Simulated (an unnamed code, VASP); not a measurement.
# PtSe2: VASP beside the unnamed code, part 2 of 2

One calculation is typed for both programs; each brings its own data sets. How far apart do they land? The cell is taken from a series of runs on this material, whose earlier steps may have relaxed, scaled, displaced or heated it; both programs get it as it stands.

VASP 6.6.1 and the unnamed code.

So far: Starting point; VASP: zone-centre phonons, PBE.

### 3. The unnamed code: zone-centre phonons, PBE

Level of this step: the unnamed code beside VASP: Kohn-Sham DFT, plane waves, PBE (unnamed code).

The unnamed code runs on its PAW soft_1 files.

The same cell, functional, mesh and smearing now go to the unnamed code, which takes its cutoff from its data sets.

input.yaml reads:

```yaml
crystal:
  lattice:
    - [3.6720087987, 0.0, 0.0]
    - [-1.8360043993, 3.1800529026, 0.0]
    - [0.0, 0.0, 30.46]
  atoms:
    - { symbol: Pt, position: [0.3333333333, 0.6666666667, 0.3282994091] }
    - { symbol: Se, position: [0.6666666667, 0.3333333333, 0.3759527617] }
    - { symbol: Se, position: [0.6666666667, 0.3333333333, 0.2806460564] }
  periodic: [true, true, false]
kpoints:
  mp_grid: { grid: [15, 15, 1] }
hamiltonian:
  xc: pbe
  pseudopotentials: { kind: paw, paw: { folder: soft_1 } }
scf:
  occupations: { method: methfessel_paxton, width: 0.2 }
output:
  eigenvalues: true
phonons:
  method: dfpt
```

The run is started by

```
dft run input.yaml --threads 4 --pin off --max-ram 16384MiB --backend cpu --events-out ev --progress --plain --runs-dir out
```

Numbers of over 12 decimals in the logs are rounded to 6 here.

What it wrote:

```text
Warning: crystal.symmetry: narrowed to the stabiliser of the run's FFT grids — unitary ops 12 → 6. A phonons.method: dfpt run fills in the rows of the dynamical matrix that it does not solve by its symmetry operations, which is exact only for operations that map its FFT grids onto themselves: filled in by any other, the frequencies could depend on the order in which like atoms are typed, or, by more than the grids' own error, on where the crystal sits among the grids' points. Excluded: 6 operations. The run can therefore solve more perturbations, solve them on more k-points, or both, and cost more. [rest of the remark cut]
Engine: dft, aarch64-unknown-linux-gnu
Pseudopotentials: kind: paw
Pseudopotential: Pt, paw, valence charge 18, recommended cutoff 420 eV (normal), soft_1/Pt.paw
Pseudopotential: Se, paw, valence charge 16, recommended cutoff 420 eV (normal), soft_1/Se.paw
Functional definition: PBE
  parameter kappa = 0.804
  parameter beta = 0.066725
  exchange = pbe_x(kappa = kappa, mu = beta*pi^2/3)
  correlation = pbe_c(beta = beta)
Crystal: 3 atoms, lattice volume = 355.687 Å³
Basis set: ecut = 420 eV, 6953 PW (Γ), exchange–correlation on 50×50×432 points (8 copies of the dense FFT grid, shifted against one another)
Bands: 30, of which v1, the nominal top of the filled ones, is band 25 counted from 1 (24 counted from 0)
Symmetry: 12 space group operations
k-points: 64 of 225 (irreducible under 2 space group operations, time reversal used)
Non-local potential: Pt, projectors of the file, l = 0: 3, l = 1: 2, l = 2: 2, l = 3: 1
Non-local potential: Se, projectors of the file, l = 0: 2, l = 1: 2, l = 2: 3, l = 3: 1
PAW form: soft (Blöchl's): semilocal exchange-correlation on the pseudo side does not see the compensation charge
PAW one-centre angular grid: Pt, 590 points (default); XC on 64 Gauss nodes
PAW one-centre angular grid: Se, 590 points (default); XC on 64 Gauss nodes
Initial density: superposition of atomic densities (neutral atoms: chi_scale 0, normalization atom)
Initial wavefunctions: pseudopotential atomic-orbital guess
Functional: x = pbe(κ = 0.804, μ = 0.219515), c = pbe(β = 0.066725)
SCF iter   1: F=—  HF=-23463.236101 eV  |F-HF|=—  |Δ(HF+E_count)|=         —  Δρ=2.79e-2  dr2=3.01e0  ethr=3.10e-3  ⟨swp⟩=11.2  Hψ=10899  notcnv=0
preconditioner: auto → LDOS  [metal: Δε(μ)=0.039 eV  Ē_g=8.786 eV  σ=0.200 eV  W_gap=0.16  n_scr=18 (ndim 8)  ℏωp=9.2 eV  f_vac=0.780  D(μ)=2.57/eV (n_scr^D=10)  β→1.0]
SCF iter   2: F=—  HF=-23462.782876 eV  |F-HF|=—  |Δ(HF+E_count)|=   4.53e-1  S|Δr|=    0.00e0  Δρ=8.11e-3  dr2=2.64e-1  ethr=3.10e-3  ⟨swp⟩=3.0  Hψ=5043  notcnv=0
SCF iter   3: F=—  HF=-23462.722176 eV  |F-HF|=—  |Δ(HF+E_count)|=   6.07e-2  S|Δr|=    0.00e0  Δρ=3.63e-3  dr2=6.27e-2  ethr=5.27e-4  ⟨swp⟩=3.0  Hψ=4468  notcnv=0
SCF iter   4: F=—  HF=-23462.704768 eV  |F-HF|=—  |Δ(HF+E_count)|=   1.74e-2  S|Δr|=    0.00e0  Δρ=1.45e-3  dr2=8.60e-3  ethr=1.25e-4  ⟨swp⟩=4.0  Hψ=5188  notcnv=0
SCF iter   5: F=—  HF=-23462.703064 eV  |F-HF|=—  |Δ(HF+E_count)|=   1.70e-3  S|Δr|=    0.00e0  Δρ=2.67e-4  dr2=2.98e-4  ethr=1.72e-5  ⟨swp⟩=2.6  Hψ=3138  notcnv=0
SCF iter   6: F=—  HF=-23462.703068 eV  |F-HF|=—  |Δ(HF+E_count)|=   3.97e-6  S|Δr|=    0.00e0  Δρ=5.61e-5  dr2=1.66e-5  ethr=5.96e-7  ⟨swp⟩=2.9  Hψ=3624  notcnv=0
SCF iter   7: F=—  HF=-23462.703069 eV  |F-HF|=—  |Δ(HF+E_count)|=   1.15e-6  S|Δr|=    0.00e0  Δρ=6.00e-6  dr2=1.54e-7  ethr=3.32e-8  ⟨swp⟩=3.2  Hψ=3673  notcnv=0
SCF iter   8: F=—  HF=-23462.703168 eV  |F-HF|=—  |Δ(HF+E_count)|=   9.85e-5  S|Δr|=    0.00e0  Δρ=1.22e-6  dr2=7.01e-9  ethr=3.08e-10  ⟨swp⟩=3.9  Hψ=4655  notcnv=0
SCF iter   9: F=—  HF=-23462.703168 eV  |F-HF|=—  |Δ(HF+E_count)|=   4.06e-8  S|Δr|=    0.00e0  Δρ=3.76e-7  dr2=6.79e-10  ethr=1.40e-11  ⟨swp⟩=3.2  Hψ=4131  notcnv=0
SCF iter  10: F=—  HF=-23462.703168 eV  |F-HF|=—  |Δ(HF+E_count)|=   9.35e-9  S|Δr|=    0.00e0  Δρ=7.00e-8  dr2=2.40e-11  ethr=1.36e-12  ⟨swp⟩=3.3  Hψ=3365  notcnv=0
SCF iter  11: F=-23462.703168 eV  HF=-23462.703168 eV  |F-HF|=7.28e-12  |Δ(HF+E_count)|=   1.14e-9  S|Δr|=    0.00e0  Δρ=1.44e-8  dr2=1.02e-12  ethr=1.00e-12  ⟨swp⟩=14.8  Hψ=13734  notcnv=0
SCF 1 converged in 11 iterations: F = -23462.703168 eV  dr2 = 1.02e-12
  greatest PAW one-centre occupation: 1.000 electrons in one spin orbital (limit 2), on the Pt atom at site 0 (counted from 0), in its partial waves of l = 0
DFPT response loops at Γ: preconditioner auto → none (partly filled bands, converged f_vac=0.783); β = 0.50; Broyden in place of MSR1
SCF converged after 11 iterations
Stability not checked: this state was not tested for a lower state beside it, because cold or Methfessel-Paxton smearing, or corrected tetrahedra, fill the levels in a way that the test cannot read (fill_not_monotonic; see scf.lower_state_search)
Free energy (F): -23462.703168 eV
Harris-Foulkes:  -23462.703168 eV  (|F-HF|=7.28e-12)
Internal energy: -23462.700253 eV  (E = F + TS)
E sigma→0 (E₀):  -23462.702439 eV
Entropy (-TS):   -0.002915 eV (-0.972 meV/atom)
Fermi energy:    -4.691719 eV
Step filling:    the computed levels leave a gap of 0.0000 eV = 0.0 smearing widths at the electron count; against every level under it full and every level over it empty, smearing changes F+E_penalty+E_count by -1.865 meV and its σ→0 estimate by -1.136 meV
--- Per-component energies (eV) ---
  E_band       = -1842.990185
  E_kinetic    = 814.781485
  E_local      = -126820.016613  (includes V_loc(G=0)·N_el)
  E_nonlocal   = -502.823396
  E_hartree    = 62905.258957
  E_xc         = -400.349071
  E_vxc        = -449.198420  (∫ρ·V_xc dr)
  E_paw        = -13745.260072  (= ΣΔE_a)
  E_vpaw       = -696.251423  (= ΣTr[D̂ρ^β])
  E_aug_tail   = 0.000390  (compensation charges beyond the density's cutoff)
  E_ewald      = 54285.708067
  E_smearing   = -0.002915  (= −TS)
  E_closure    = 0.000000  (closes the sum)
  Σ components = -23462.703168   (vs F -23462.703168, Δ=0.00e0)
--- Band table (eV; the first three rows and the last of 64) ---
  k-point 0: bands = [... 21 lower, -7.1438, -6.0552, -4.1714, -4.1714, -3.9443, -3.9443, -2.2175, -0.4224, ... 1 higher]
  k-point 1: bands = [... 21 lower, -7.1957, -6.0025, -4.3554, -4.1895, -4.1273, -4.0463, -1.9074 (-1.9074°), -0.3582, ... 1 higher]
  k-point 2: bands = [... 21 lower, -7.3505, -5.9195, -4.7163, -4.6513, -4.3239, -4.0087, -1.2882 (-1.2882°), -0.1738, ... 1 higher]
  k-point 63: bands = [... 21 lower, -8.1121, -7.1338, -6.9028, -5.6109, -4.3546, -3.4686, -0.4046, 1.4025, ... 1 higher]
  ° read free of the cell's end (the report's vacuum.weakly_bound_levels)
--- Phonons (Γ-DFPT): 6 representative perturbations + reference, on 64 of 225 k-points (Σ response iterations 29) ---
  ASR residual: 5.294e-5 → 0.000e0 eV/Å²; symmetrization residual: 5.528e-5 eV/Å²
  The last average, over the group as it would stand without the narrowing to the FFT grids, took up to 8.860e-6 eV/Å² of the zone centre's force constants
  ASR residual per site (eV/Å²): 5.29e-5 4.15e-5 4.62e-5
  Γ frequencies (cm⁻¹): 0.00 0.00 0.00 100.09 100.09 101.19 101.19 125.01 190.38
  non-analytic LO–TO correction: not included (Born effective charges unavailable; polar crystals: no LO–TO splitting at Γ)
```

Elapsed: 3 min, on 4 threads of Arm Neoverse V1, shared host; peak memory 2.3 GiB.

Reading the cycles: dr2 is the Hartree energy of the density residual (eV), the measure of convergence; HF is the Harris–Foulkes estimate of the energy, which meets the free energy F at convergence.

### 4. Differences

Known differences besides the potentials themselves: the unnamed code cuts the interaction across the vacuum, VASP repeats the sheet with a dipole correction (LDIPOL); the data sets hold 50 valence electrons in the unnamed code (on its PAW soft_1 files) and 22 in VASP; the cutoff is 420 eV in the unnamed code and 500 eV in VASP. Total energies have different zeros and are not compared.

Both answers:

```csv
quantity,unnamed code,VASP,difference
frequency 1 of the sorted lists (cm⁻¹),0.0,-20.3,+20.3
```

That frequency is where the two lists differ most. Here are all the zone-centre modes by rising frequency (cm⁻¹; imaginary ones negative). Three are rigid translations and should lie at zero:

```csv
program,modes
unnamed code,"0.0, 0.0, 0.0, 100.1, 100.1, 101.2, 101.2, 125.0, 190.4"
VASP,"-20.3, -0.1, -0.1, 101.3, 101.3, 102.3, 102.3, 133.0, 191.4"
```

Not compared: the zone-centre modes one by one (VASP has an acoustic mode far from zero). Where the cell holds vacuum, a pressure given here is an average over it and none of the material.

### 5. Outcome

* difference in frequency 1 of the sorted lists (zone-centre phonons, PBE): 20 cm⁻¹

**Reading.** The difference in frequency 1 of the sorted lists is 20 cm⁻¹ (zone-centre phonons, PBE). The data sets hold unlike numbers of valence electrons (50 in the unnamed code and 22 in VASP), so part of the differences may come from the potentials. What causes the difference of the zone-centre phonons, PBE pair stays open here. Such differences can come from data sets, numerical settings and the points named under the comparisons, not from the functional's error against experiment.

### A fault in the set-up: the dipole correction in a response run

The run discussed here is shown in an earlier part, not in this one.

The input of VASP's phonon run of PtSe2 at PBE combines linear response (IBRION = 8) with the dipole correction (LDIPOL). VASP doesn't warn of that, but in this version the combination can spoil the modes that move atoms along the normal. The modes show it: a free slab can be moved in any direction at no cost, so three of them must be zero, yet only two lie within 10 cm⁻¹ of zero.

The rerun leaves the dipole correction out. Changes to INCAR:

```diff
-LDIPOL = .TRUE.
-IDIPOL = 3
-DIPOL = 0.5 0.5 0.328
-LVHAR = .TRUE.
-KPAR = 2
+KPAR = 8
```

KPAR shares the k points among the ranks. Before and after:

| run | LDIPOL |
| --- | --- |
| first run | on |
| rerun | off |
| finite displacements | on |

The modes in cm⁻¹, with imaginary ones negative and each column sorted, so that a row need not be the same vibration throughout:

| no. | first run | rerun | finite displacements | unnamed code, unchanged |
| --- | --- | --- | --- | --- |
| 1 | -20.3 | -0.1 | -0.1 | 0.0 |
| 2 | -0.1 | -0.1 | -0.1 | 0.0 |
| 3 | -0.1 | -0.1 | 0.0 | 0.0 |
| 4 | 101.3 | 101.3 | 101.7 | 100.1 |
| 5 | 101.3 | 101.3 | 101.7 | 100.1 |
| 6 | 102.3 | 102.3 | 101.9 | 101.2 |
| 7 | 102.3 | 102.3 | 101.9 | 101.2 |
| 8 | 133.0 | 127.2 | 125.4 | 125.0 |
| 9 | 191.4 | 191.0 | 191.0 | 190.4 |

Finite displacements (IBRION = 6) are an independent check, and do work with the dipole correction. Row by row, the rerun and that check differ by at most 1.8 cm⁻¹. The first run was on 2 MPI ranks of Intel Xeon 6975P-C (Granite Rapids), shared host. The new runs used another build of VASP 6.6.1, on 8 MPI ranks of AMD EPYC (Zen 3) in a virtual machine, shared host.

Row by row, the first run and the rerun differ most at no. 1 (-20.3 against -0.1 cm⁻¹) and no. 8 (133.0 against 127.2 cm⁻¹). Row by row, the rerun and the unnamed code differ by at most 2.2 cm⁻¹. The new values replace the first ones. The other numbers above are still those of the first settings.

[Lines on the potential files, build, host, timing and source positions are cut from VASP's logs without a mark.]

[Logs are printed without paths, hosts, clocks, repeated set-up lines and the standing remarks that a program may print on its own settings, such as how far it seeks lower states.]

[Hosts, paths, dates, database ids (printed as entryN), source tags and the programs' standing remarks are cut or masked in the printed files.]

[VASP runs that did not converge can be left out without a line of their own.]
